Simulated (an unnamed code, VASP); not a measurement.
# Cross-check of Ga31P32 (V_Ga) between VASP and the unnamed code, part 2 of 2

One calculation is typed for both programs; each brings its own data sets. How far apart do they land? Of the first pair: The structure shown is the start of the unnamed-code relaxation below; VASP solves that cell, so the two are compared at the walk's first step.

VASP 6.6.1 and the unnamed code.

So far. Step 3 (VASP: single point, PBE, start cell, pair 1): The run ends at a pressure of 0.09 GPa, with forces up to 1.1 eV/Å.

## Step 6: VASP: single point, PBE, relaxed atoms in a fixed cell, pair 2

Level of this step: PBE, spin-polarised from a ferromagnetic start; plane waves and PAW (Ga_d, P) (VASP).

The same cell, functional, mesh and smearing now go to VASP, with its own data sets.

File INCAR:

```
SYSTEM = Ga31P32
PREC = Accurate
ENCUT = 400
EDIFF = 1E-06
NELM = 200
ISMEAR = -1
SIGMA = 0.01
LREAL = Auto
ALGO = Normal
GGA = PE
NBANDS = 328
ISPIN = 2
MAGMOM = 0 0 0 0 0.01 0 0 0 0.01 0 0 0 -0 0 0 0 0.01 0 0 0 -0 0 0 0 -0 0 0 0 0 0 0 0.04 0.04 0.04 0.22 0.02 0.01 0.01 0.01 0.01 0.02 0.01 0.01 0.04 0.04 0.22 0.04 0.01 0.01 0.02 0.01 0.04 0.22 0.04 0.04 0.22 0.04 0.04 0.04 0.01 0.01 0.01 0.02
LORBIT = 11
LWAVE = .FALSE.
LCHARG = .FALSE.
ISIF = 2
NUPDOWN = 3
LASPH = .TRUE.
GGA_COMPAT = .FALSE.
NCORE = 2
```

File POSCAR:

```
Ga31P32
1.0
   11.0119680600      0.0000000000      0.0000000000
    0.0000000000      0.0000000000    -11.0119680600
    0.0000000000     11.0119680600      0.0000000000
Ga P
31 32
Direct
    0.0000541232      0.9991496355      0.9998123961
    0.9998820928      0.2494968515      0.2501720313
    0.2504009386      0.9989824815      0.2501617146
    0.2504297762      0.2495125321      0.9996199428
    0.0000593315      0.9991622338      0.4998391072
    0.0002629604      0.2495330470      0.7494647523
    0.2504337100      0.9993177551      0.7494339426
    0.2525929539      0.2516798871      0.4984844885
    0.0000545044      0.4991057312      0.9998081538
    0.0002160277      0.7487854011      0.2501951874
    0.2525795936      0.4978365884      0.2523423805
    0.2503874220      0.7487726824      0.9999599134
    0.0000404781      0.4991412509      0.4998160558
    0.9998865922      0.7487775273      0.7494470969
    0.2525941480      0.5004791740      0.7472797485
    0.2525892441      0.7466145645      0.5011321225
    0.5000309953      0.9991537782      0.9998169121
    0.4987353094      0.2516507805      0.2523491824
    0.7496693230      0.9993108832      0.2501846679
    0.7496919301      0.2494933821      0.9999924811
    0.5000481750      0.9991234722      0.4998100360
    0.5013913245      0.2516546930      0.7472675929
    0.7497090773      0.9989856140      0.7494809619
    0.7475354422      0.2516564786      0.5011361690
    0.5000502157      0.4991187067      0.9997979146
    0.5013320407      0.7466265437      0.2522963508
    0.7475359229      0.5004249867      0.2523161270
    0.7496948918      0.7487720771      0.9996618908
    0.4987748499      0.7466227452      0.7473068520
    0.7475244642      0.4978008280      0.7472910807
    0.7475356045      0.7466331614      0.4985172610
    0.1252538003      0.1243411624      0.3745246314
    0.1252744844      0.3738255602      0.1250220932
    0.3747467541      0.1243604971      0.1250280053
    0.3779396463      0.3770147161      0.3776668836
    0.1250675042      0.1241324135      0.8748165266
    0.1255397151      0.3742532090      0.6247209960
    0.3751513169      0.1246102891      0.6247074827
    0.3751532833      0.3742134196      0.8743143822
    0.1255236393      0.6240516448      0.3749124477
    0.1250417390      0.8741332458      0.1248126198
    0.3751204567      0.6240328846      0.1252550599
    0.3751292586      0.8736680519      0.3748887180
    0.1252388975      0.6244098552      0.8746068976
    0.1252707313      0.8739329729      0.6251170097
    0.3779205413      0.6213187691      0.6219864031
    0.3747502118      0.8739318866      0.8746085242
    0.6249596769      0.1246016269      0.3749213318
    0.6249520197      0.3742103849      0.1252812073
    0.8750391917      0.1241295320      0.1248272877
    0.8745802475      0.3742134649      0.3749001057
    0.6253390305      0.1243371192      0.8746219459
    0.6221996766      0.3769886104      0.6219459633
    0.8748647736      0.1243694233      0.6251468037
    0.8748437957      0.3738274817      0.8746146611
    0.6222503041      0.6213576028      0.3775941417
    0.6253374984      0.8739404290      0.1250098484
    0.8748658475      0.6244293950      0.1250242025
    0.8748393885      0.8739528481      0.3745359856
    0.6249797001      0.6240335743      0.8743611899
    0.6249814669      0.8736835754      0.6247474493
    0.8745695647      0.6240436311      0.6247338518
    0.8750588355      0.8741279355      0.8748284643
```

File KPOINTS:

```
Automatic mesh
0
Gamma
1 1 1
0 0 0
```

Potentials, in the order of the species: Ga_d and P (PBE family, release 64).

Launch:

```console
mpirun -np 8 vasp_gam
```

Numbers of over 12 decimals in the logs are rounded to 6 here.

Log:

```text
[... set-up lines as in an earlier step ...]
 entering main loop
       N       E                     dE             d eps       ncg     rms          rms(c)
DAV:   1     0.906913010888E+04    0.90691E+04   -0.19805E+05  1432   0.251E+03
DAV:   2     0.212128486914E+04   -0.69478E+04   -0.67270E+04  1320   0.705E+02
DAV:   3     0.121486501285E+02   -0.21091E+04   -0.19884E+04  1664   0.246E+02
DAV:   4    -0.270975100541E+03   -0.28312E+03   -0.27246E+03  1624   0.869E+01
[...]
DAV:  17    -0.280693997524E+03   -0.54806E-05   -0.58923E-05  1408   0.484E-02    0.689E-03
DAV:  18    -0.280694000833E+03   -0.33086E-05   -0.41328E-05  1920   0.182E-02    0.279E-03
DAV:  19    -0.280694001045E+03   -0.21241E-06   -0.15763E-06   816   0.731E-03
   1 F= -.28069400E+03 E0= -.28069400E+03  d E =-.539568E-12  mag=     3.0000
```

Hardware: 8 MPI ranks of Intel Xeon 6975P-C (Granite Rapids), shared host.

Parts of OUTCAR (step 6):

```text
  FREE ENERGIE OF THE ION-ELECTRON SYSTEM (eV)
  ---------------------------------------------------
  free  energy   TOTEN  =      -280.6940010449 eV

  energy  without entropy=     -280.6940010449  energy(sigma->0) =     -280.69400104

 magnetization (x)
# of ion       s       p       d       tot
------------------------------------------
    1       -0.001   0.001   0.003   0.002
    2       -0.001  -0.000   0.002   0.001
    3       -0.001  -0.000   0.002   0.001
    4       -0.001  -0.000   0.002   0.001
    5       -0.003   0.009   0.006   0.011
    6       -0.001  -0.000   0.002   0.001
    7       -0.001  -0.000   0.002   0.001
    8       -0.002   0.004   0.006   0.008
    9       -0.003   0.009   0.006   0.011
   10       -0.001  -0.000   0.002   0.001
   11       -0.002   0.004   0.006   0.008
   12       -0.001  -0.000   0.002   0.001
   13       -0.001  -0.001   0.001   0.000
[...]
--------------------------------------------------
tot          0.036   1.476   0.128   1.640

[... 1 part as in an earlier step ...]
```

The run ends at a pressure of -0.27 GPa, with forces up to 0.0055 eV/Å.

## Step 7: Comparison

What differs besides the data sets and the points named for the pairs above, as far as they apply: site moments are counted in spheres of each program's own size. Total energies have different zeros and are not compared.

Compared:

```tsv
quantity	unnamed code	VASP	difference
total moment, fixed by the input (μB)	3.00	3.00	0.00
moment on P56 (μB)	0.22	0.21	+0.02
moment on P53 (μB)	0.22	0.21	+0.02
moment on P46 (μB)	0.22	0.21	+0.02
moment on P35 (μB)	0.22	0.21	+0.02
```

The largest component of a force difference here is 4 meV/Å.

## Step 8: unnamed code: single point, PBE, pair 3

With cell and atoms fixed, the geometry can't cause a difference; cores, projectors, grids and the points listed under the comparison can.

The cell is taken from a series of runs on this material, whose earlier steps may have relaxed, scaled, displaced or heated it; both programs get it as it stands.

File input.yaml:

```yaml
crystal:
  lattice:
    - [11.01196805, 0.0, 0.0]
    - [0.0, 0.0, -11.01196805]
    - [0.0, 11.01196805, 0.0]
  atoms:
    - { symbol: Ga, position: [0.00020257236, 0.00023561377, 0.00016437355] }
    - { symbol: Ga, position: [1.541166e-05, 0.25047323141, 0.25049902612] }
    - { symbol: Ga, position: [0.25053707348, 0.0001342847, 0.2504692114] }
    - { symbol: Ga, position: [0.25059989522, 0.25048955521, -3.812602e-05] }
    - { symbol: P, position: [0.12545134202, 0.12547506317, 0.37494240424] }
    - { symbol: P, position: [0.12527560272, 0.37486638214, 0.12520786575] }
    - { symbol: P, position: [0.37501498349, 0.12554531314, 0.12546495933] }
    - { symbol: P, position: [0.37943962708, 0.38025835689, 0.37953970725] }
    - { symbol: Ga, position: [0.00026686681, 0.00041385817, 0.50014103034] }
    - { symbol: Ga, position: [0.00046162911, 0.25061499819, 0.74975436309] }
    - { symbol: Ga, position: [0.25089279402, 0.00062188627, 0.74951743659] }
    - { symbol: Ga, position: [0.2533062294, 0.25349003396, 0.49757138569] }
    - { symbol: P, position: [0.12531593039, 0.1251881455, 0.87506104824] }
    - { symbol: P, position: [0.12582568533, 0.37523830761, 0.62486689752] }
    - { symbol: P, position: [0.37540275724, 0.12622435114, 0.62479268903] }
    - { symbol: P, position: [0.37543628257, 0.3752833981, 0.8746404779] }
    - { symbol: Ga, position: [0.0002648979, 0.49999809709, 0.00023838082] }
    - { symbol: Ga, position: [0.00037895399, 0.74984206421, 0.25065008508] }
    - { symbol: Ga, position: [0.25295232618, 0.49750117489, 0.25296508337] }
    - { symbol: Ga, position: [0.25071395731, 0.74979330095, 0.00034950016] }
    - { symbol: P, position: [0.12578169792, 0.62496063715, 0.37504162277] }
    - { symbol: P, position: [0.12522623998, 0.87521234736, 0.12516363946] }
    - { symbol: P, position: [0.37508691961, 0.62491494646, 0.12578696292] }
    - { symbol: P, position: [0.37531127322, 0.87479554243, 0.37525867754] }
    - { symbol: Ga, position: [0.00024748121, 0.50036389223, 0.50021449563] }
    - { symbol: Ga, position: [0.00014313264, 0.74988752876, 0.74976933019] }
    - { symbol: Ga, position: [0.25271149702, 0.50146270475, 0.74761904564] }
    - { symbol: Ga, position: [0.25269219176, 0.74756766284, 0.50136613366] }
    - { symbol: P, position: [0.12544143413, 0.62551718868, 0.87502302998] }
    - { symbol: P, position: [0.12554840907, 0.8751553427, 0.62537547634] }
    - { symbol: P, position: [0.3779218395, 0.62275381877, 0.62267316906] }
    - { symbol: P, position: [0.37507476685, 0.87519851562, 0.87498452437] }
    - { symbol: Ga, position: [0.50015447371, 0.00040304427, 0.0002387623] }
    - { symbol: Ga, position: [0.4976669838, 0.25355262571, 0.25339926648] }
    - { symbol: Ga, position: [0.7495291329, 0.00061965387, 0.25082033079] }
    - { symbol: Ga, position: [0.74971952807, 0.25061194765, 0.00042839019] }
    - { symbol: P, position: [0.62485025625, 0.12622079756, 0.37539822333] }
    - { symbol: P, position: [0.62487985612, 0.37525991207, 0.12584427841] }
    - { symbol: P, position: [0.87505337566, 0.12519379035, 0.12525029092] }
    - { symbol: P, position: [0.87473203608, 0.37527140424, 0.37536473329] }
    - { symbol: Ga, position: [0.50023668791, 0.00042886931, 0.5002112025] }
    - { symbol: Ga, position: [0.50215112593, 0.25335905479, 0.74709836098] }
    - { symbol: Ga, position: [0.74984518195, 0.00019475249, 0.74983821114] }
    - { symbol: Ga, position: [0.74726108151, 0.25331538153, 0.5021300862] }
    - { symbol: P, position: [0.62537644517, 0.12558997915, 0.8749156387] }
    - { symbol: P, position: [0.62186451565, 0.37962422818, 0.62172130903] }
    - { symbol: P, position: [0.87497370916, 0.12557698957, 0.62541465805] }
    - { symbol: P, position: [0.87524344399, 0.37493835692, 0.87524684299] }
    - { symbol: Ga, position: [0.50023721568, 0.50034543102, 0.00022209877] }
    - { symbol: Ga, position: [0.50143480121, 0.74747045157, 0.25274407051] }
    - { symbol: Ga, position: [0.7476643894, 0.50150315817, 0.25273488118] }
    - { symbol: Ga, position: [0.74977976466, 0.74986691332, 0.00010647359] }
    - { symbol: P, position: [0.62269893301, 0.62266642107, 0.37807602528] }
    - { symbol: P, position: [0.625368098, 0.87511407493, 0.12552180613] }
    - { symbol: P, position: [0.87504508889, 0.62553543609, 0.12541595113] }
    - { symbol: P, position: [0.8750370129, 0.87527322242, 0.37501852977] }
    - { symbol: Ga, position: [0.49901809279, 0.74769108833, 0.74777838227] }
    - { symbol: Ga, position: [0.74780256511, 0.49806150742, 0.7477142668] }
    - { symbol: Ga, position: [0.74788938723, 0.74772978096, 0.49884857975] }
    - { symbol: P, position: [0.62535752212, 0.62508416013, 0.87473885412] }
    - { symbol: P, position: [0.62519932554, 0.87483461514, 0.62512820988] }
    - { symbol: P, position: [0.87479238022, 0.62513472764, 0.62531766891] }
    - { symbol: P, position: [0.87521068916, 0.87526900227, 0.87520152896] }
  host:
    repeats: [2, 2, 2]
    atoms:
      - { symbol: Ga, position: [0.0, 0.0, 0.0] }
      - { symbol: Ga, position: [0.0, 0.5, 0.5] }
      # ... 6 more atoms of the perfect host
basis:
  ecutwfc: 420
  xc_grid: 2
hamiltonian:
  xc: pbe
kpoints:
  mp_grid: { grid: [1, 1, 1] }
magnetization:
  spin_polarized: true
  initial_magnetization: 3
  spin_locking: { lock_magnetization: hard }
scf:
  occupations: { method: fermi_dirac, width: 0.01 }
  max_iter: 60
output:
  forces: true
  charged_corrections:
    epsilon: 10.63
    static_epsilon: 12.86
    defect_position: [0.5, 0.5, 0.5]
checkpoint:
  read: "../q0_M3.relax_smeared.run"
  write: "../cc0.q0_M3.l0.75.run"
  compress: false
  write_wavefunctions: false
  write_every: 100000
```

Launch:

```console
dft run input.yaml --threads 8 --pin off --max-ram 14131MiB --backend cpu --events-out ev --progress --plain --runs-dir out
```

Log:

```text
[...]
atom  29  P     -0.00191252    -0.00137021     0.00789705
  atom  30  P     -0.00468134     0.00252275     0.00652534
[...]
atom  60  P     -0.00423956    -0.01097401     0.01789306
  atom  61  P     -0.00576509    -0.00874398     0.00954264
  atom  62  P     -0.01082264    -0.00646875     0.01736977
  atom  63  P     -0.00132202    -0.00269177     0.00624095
  max |Σ_I F_I| component: 5.70e-5 eV/Å
--- Band table (eV) ---
  k-point 0 ↑: bands = [... 278 lower, 6.0360, 6.0383, 6.6119, 6.6199, 6.6230, 8.1087, 8.1127, 8.1150, ... 60 higher]
  k-point 0 ↓: bands = [... 278 lower, 6.2823, 6.2892, 6.8799, 6.9051, 6.9167, 8.1309, 8.1393, 8.1414, ... 60 higher]
```

Elapsed: 37 s, on 8 threads of Arm Neoverse N1, shared host; peak memory 2.7 GiB.

## Step 9: VASP: single point, PBE, pair 3

The same cell, functional, mesh and smearing now go to VASP, with its own data sets.

File INCAR:

```
SYSTEM = Ga31P32
PREC = Accurate
ENCUT = 400
EDIFF = 1E-06
NELM = 200
ISMEAR = -1
SIGMA = 0.01
LREAL = Auto
ALGO = Normal
GGA = PE
NBANDS = 328
ISPIN = 2
MAGMOM = 0 0 0 0 0.01 0 0 0 0.01 0 0 0 -0 0 0 0 0.01 0 0 0 0 0 0 0 -0 0 0 0 0 0 0 0.04 0.04 0.04 0.21 0.03 0.01 0.01 0.01 0.01 0.03 0.01 0.01 0.05 0.05 0.22 0.05 0.01 0.01 0.03 0.01 0.04 0.22 0.04 0.04 0.22 0.05 0.05 0.04 0.01 0.01 0.01 0.03
LORBIT = 11
LWAVE = .FALSE.
LCHARG = .FALSE.
ISIF = 2
NUPDOWN = 3
LASPH = .TRUE.
GGA_COMPAT = .FALSE.
NCORE = 2
```

File POSCAR:

```
Ga31P32
1.0
   11.0119680541      0.0000000000      0.0000000000
    0.0000000000      0.0000000000    -11.0119680541
    0.0000000000     11.0119680541      0.0000000000
Ga P
31 32
Direct
    0.0002025724      0.0002356138      0.0001643736
    0.0000154117      0.2504732314      0.2504990261
    0.2505370735      0.0001342847      0.2504692114
    0.2505998952      0.2504895552      0.9999618740
    0.0002668668      0.0004138582      0.5001410303
    0.0004616291      0.2506149982      0.7497543631
    0.2508927940      0.0006218863      0.7495174366
    0.2533062294      0.2534900340      0.4975713857
    0.0002648979      0.4999980971      0.0002383808
    0.0003789540      0.7498420642      0.2506500851
    0.2529523262      0.4975011749      0.2529650834
    0.2507139573      0.7497933009      0.0003495002
    0.0002474812      0.5003638922      0.5002144956
    0.0001431326      0.7498875288      0.7497693302
    0.2527114970      0.5014627048      0.7476190456
    0.2526921918      0.7475676628      0.5013661337
    0.5001544737      0.0004030443      0.0002387623
    0.4976669838      0.2535526257      0.2533992665
    0.7495291329      0.0006196539      0.2508203308
    0.7497195281      0.2506119477      0.0004283902
    0.5002366879      0.0004288693      0.5002112025
    0.5021511259      0.2533590548      0.7470983610
    0.7498451820      0.0001947525      0.7498382111
    0.7472610815      0.2533153815      0.5021300862
    0.5002372157      0.5003454310      0.0002220988
    0.5014348012      0.7474704516      0.2527440705
    0.7476643894      0.5015031582      0.2527348812
    0.7497797647      0.7498669133      0.0001064736
    0.4990180928      0.7476910883      0.7477783823
    0.7478025651      0.4980615074      0.7477142668
    0.7478893872      0.7477297810      0.4988485798
    0.1254513420      0.1254750632      0.3749424042
    0.1252756027      0.3748663821      0.1252078657
    0.3750149835      0.1255453131      0.1254649593
    0.3794396271      0.3802583569      0.3795397073
    0.1253159304      0.1251881455      0.8750610482
    0.1258256853      0.3752383076      0.6248668975
    0.3754027572      0.1262243511      0.6247926890
    0.3754362826      0.3752833981      0.8746404779
    0.1257816979      0.6249606372      0.3750416228
    0.1252262400      0.8752123474      0.1251636395
    0.3750869196      0.6249149465      0.1257869629
    0.3753112732      0.8747955424      0.3752586775
    0.1254414341      0.6255171887      0.8750230300
    0.1255484091      0.8751553427      0.6253754763
    0.3779218395      0.6227538188      0.6226731691
    0.3750747668      0.8751985156      0.8749845244
    0.6248502562      0.1262207976      0.3753982233
    0.6248798561      0.3752599121      0.1258442784
    0.8750533757      0.1251937904      0.1252502909
    0.8747320361      0.3752714042      0.3753647333
    0.6253764452      0.1255899791      0.8749156387
    0.6218645157      0.3796242282      0.6217213090
    0.8749737092      0.1255769896      0.6254146580
    0.8752434440      0.3749383569      0.8752468430
    0.6226989330      0.6226664211      0.3780760253
    0.6253680980      0.8751140749      0.1255218061
    0.8750450889      0.6255354361      0.1254159511
    0.8750370129      0.8752732224      0.3750185298
    0.6253575221      0.6250841601      0.8747388541
    0.6251993255      0.8748346151      0.6251282099
    0.8747923802      0.6251347276      0.6253176689
    0.8752106892      0.8752690023      0.8752015290
```

KPOINTS is that of step 6.

Launch:

```console
mpirun -np 8 vasp_gam
```

Log:

```text
[... set-up lines as in an earlier step ...]
 entering main loop
       N       E                     dE             d eps       ncg     rms          rms(c)
DAV:   1     0.902853709702E+04    0.90285E+04   -0.19809E+05  1424   0.251E+03
DAV:   2     0.211361935155E+04   -0.69149E+04   -0.66866E+04  1320   0.709E+02
DAV:   3     0.741041113582E+01   -0.21062E+04   -0.19857E+04  1664   0.246E+02
DAV:   4    -0.272344618458E+03   -0.27976E+03   -0.26993E+03  1640   0.871E+01
[...]
DAV:  17    -0.280690649843E+03   -0.55706E-05   -0.45475E-05  1440   0.523E-02    0.451E-03
DAV:  18    -0.280690653007E+03   -0.31640E-05   -0.37741E-05  1840   0.187E-02    0.189E-03
DAV:  19    -0.280690653089E+03   -0.81607E-07   -0.10025E-06   800   0.569E-03
   1 F= -.28069065E+03 E0= -.28069065E+03  d E =-.932574E-12  mag=     3.0000
```

Parts of OUTCAR (step 9):

```text
  FREE ENERGIE OF THE ION-ELECTRON SYSTEM (eV)
  ---------------------------------------------------
  free  energy   TOTEN  =      -280.6906530885 eV

  energy  without entropy=     -280.6906530885  energy(sigma->0) =     -280.69065309

 magnetization (x)
# of ion       s       p       d       tot
------------------------------------------
    1       -0.001   0.001   0.003   0.002
    2       -0.001   0.000   0.003   0.001
    3       -0.001  -0.000   0.003   0.001
    4       -0.001   0.000   0.003   0.001
    5       -0.003   0.008   0.006   0.011
    6       -0.001   0.000   0.003   0.001
    7       -0.001   0.000   0.003   0.001
    8       -0.002   0.005   0.006   0.009
    9       -0.003   0.008   0.006   0.011
   10       -0.001   0.000   0.003   0.001
   11       -0.002   0.005   0.006   0.009
   12       -0.001   0.000   0.003   0.001
   13       -0.001  -0.001   0.001   0.000
[...]
--------------------------------------------------
tot          0.037   1.481   0.130   1.648

[... 1 part as in an earlier step ...]
```

The run ends at a pressure of -0.30 GPa, with forces up to 0.10 eV/Å.

## Step 10: Comparison

Compared:

```tsv
quantity	unnamed code	VASP	difference
total moment, fixed by the input (μB)	3.00	3.00	0.00
moment on P56 (μB)	0.22	0.21	+0.02
moment on P46 (μB)	0.23	0.21	+0.02
moment on P53 (μB)	0.21	0.20	+0.01
moment on P35 (μB)	0.21	0.19	+0.01
```

The largest component of a force difference here is 4 meV/Å.

## Step 11: Results

```json
{
  "r.m.s. force difference (single point, PBE, start cell, pair 1)": "0.65 % of the r.m.s. force",
  "difference in moment on P56 (single point, PBE, relaxed atoms in a fixed cell, pair 2)": "0.017 μB",
  "difference in moment on P46 (single point, PBE, pair 3)": "0.017 μB"
}
```

What this shows: The r.m.s. force difference is 0.65 % of the r.m.s. force (single point, PBE, start cell, pair 1), within the 3 % picked in this series as the mark of a large difference. 2 further pairs of this series are not shown here. How closely two codes agree says nothing of how well the functional describes the real material.

[Lines on the potential files, build, host, timing and source positions are cut from VASP's logs without a mark.]

[Logs are printed without paths, hosts, clocks, repeated set-up lines and the standing remarks that a program may print on its own settings, such as how far it seeks lower states.]

[Hosts, paths, dates, database ids (printed as entryN), source tags and the programs' standing remarks are cut or masked in the printed files.]

[VASP runs that did not converge can be left out without a line of their own.]
